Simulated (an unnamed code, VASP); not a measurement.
**Al6O in VASP and in the unnamed code**

The input INCAR:

```
PREC = Accurate
ENCUT = 600
EDIFF = 1E-6
ISMEAR = 0
SIGMA = 0.2
LREAL = F
LASPH = T
NELM = 80
ALGO = Normal
ISIF = 3
LWAVE = F
LCHARG = F
GGA = PE
IBRION = 2
NSW = 36
EDIFFG = -0.08
```

KPOINTS

```
Automatic mesh
0
Gamma
  6 6 2
```

POSCAR

```
Al6O
1.0
    2.8600000000      0.0000000000      0.0000000000
   -1.4300000000      2.4768326500      0.0000000000
    0.0000000000      0.0000000000     13.8000000000
Al O
6 1
Direct
    0.6666666700      0.3333333300      0.4160000000
    0.3333333300      0.6666666700      0.5840000000
    0.6666666700      0.3333333300      0.9230000000
    0.3333333300      0.6666666700      0.0770000000
    0.0000000000      0.0000000000      0.2460000000
    0.0000000000      0.0000000000      0.7540000000
    0.0000000000      0.0000000000      0.0000000000
```

Input for the unnamed code:

```yaml
crystal:
  lattice:
    - [2.86, 0.0, 0.0]
    - [-1.43, 2.47683265, 0.0]
    - [0.0, 0.0, 13.8]
  atoms:
    - { symbol: Al, position: [0.66666667, 0.33333333, 0.416] }
    - { symbol: Al, position: [0.33333333, 0.66666667, 0.584] }
    - { symbol: Al, position: [0.66666667, 0.33333333, 0.923] }
    - { symbol: Al, position: [0.33333333, 0.66666667, 0.077] }
    - { symbol: Al, position: [0.0, 0.0, 0.246] }
    - { symbol: Al, position: [0.0, 0.0, 0.754] }
    - { symbol: O, position: [0.0, 0.0, 0.0] }
basis:
  ecutwfc: 420
kpoints:
  mp_grid: { grid: [6, 6, 2] }
hamiltonian:
  xc: pbe
scf:
  occupations: { method: gaussian, width: 0.2 }
  lower_state_search: "off"
output:
  forces: true
  stress: true
  eigenvalues: true
relax:
  adjacent_minimum: "off"
  f_tol: 0.08
  max_steps: 16
  cell: { stress_tol: 0.8 }
```

Alike in both runs: task relaxation of cell and atoms; functional PBE; k mesh 6 × 6 × 2; occupations gaussian, width 0.2 eV; no spin polarisation.

|  | VASP | unnamed code |
| --- | --- | --- |
| version | VASP 6.6.1 | unnamed code |
| potentials or method | VASP PAW PBE potentials, release 64 (Al, O), cutoff 600 eV | scalar-relativistic, plane waves, PAW |
| valence electrons in the cell | 24 | 24 |

The unnamed code gave:

* gap on the k mesh at the Fermi level, each at its own relaxed structure (eV): none
* relaxed volume (Å³/atom): 14.47
* relaxed length of the cell vector where the two differ most in proportion (Å): 14.581

Estimate VASP's values.

gap on the k mesh at the Fermi level, each at its own relaxed structure (eV): none; relaxed volume (Å³/atom): 14.50; relaxed length of the cell vector where the two differ most in proportion (Å): 14.592.

A gap of «none» marks a metal or a gap that the smearing closes.

The k mesh is coarse, so the values compare programs but aren't converged. Noted on VASP's run: too few bands were computed for a metal, which may touch its energy and stress.

Time and hardware:

- unnamed code: 7.6 s of wall time on 1 thread of an Intel Xeon 6975P-C (Granite Rapids), started by `dft run input.yaml --threads 1 --pin off --max-ram 2560MiB --backend cpu --events-out ev --progress --plain --runs-dir out`.

Each run was timed once on a host shared with other jobs, which can slow it. The unnamed code's time covers its whole relaxation, of 6 steps. The unnamed code was a development build. These times show the scale of the cost.

A closer look at the VASP input:

There is a warning in the output of the VASP run above:

```
Your highest band is occupied at some k-points! Unless you are
performing a calculation for an insulator or semiconductor, without
unoccupied bands, you have included TOO FEW BANDS!! Please increase
the parameter NBANDS in file INCAR to ensure that the highest band
is unoccupied at all k-points. It is always recommended to include
a few unoccupied bands to accelerate the convergence of
molecular-dynamics runs (even for insulators or semiconductors),
since the presence of unoccupied bands improves wavefunction
prediction and helps to suppress 'band-crossings'.
```

With 16 bands the highest one wasn't always empty. A run without an empty band can't tell whether further states should be occupied, and if they should, its results are off.

So the calculation was run again with this line in the INCAR, all else as before:

```
NBANDS = 23
```

The warning no longer appears.

|  | first run | second run |
| --- | --- | --- |
| relaxed volume per atom (Å³) | 14.50 | 14.50 |
| relaxed length of the third cell vector (Å) | 14.592 | 14.588 |

Here the values hardly move, which could only be known by checking.

Both runs used VASP 6.6.1, the later one in a build with local bug fixes.
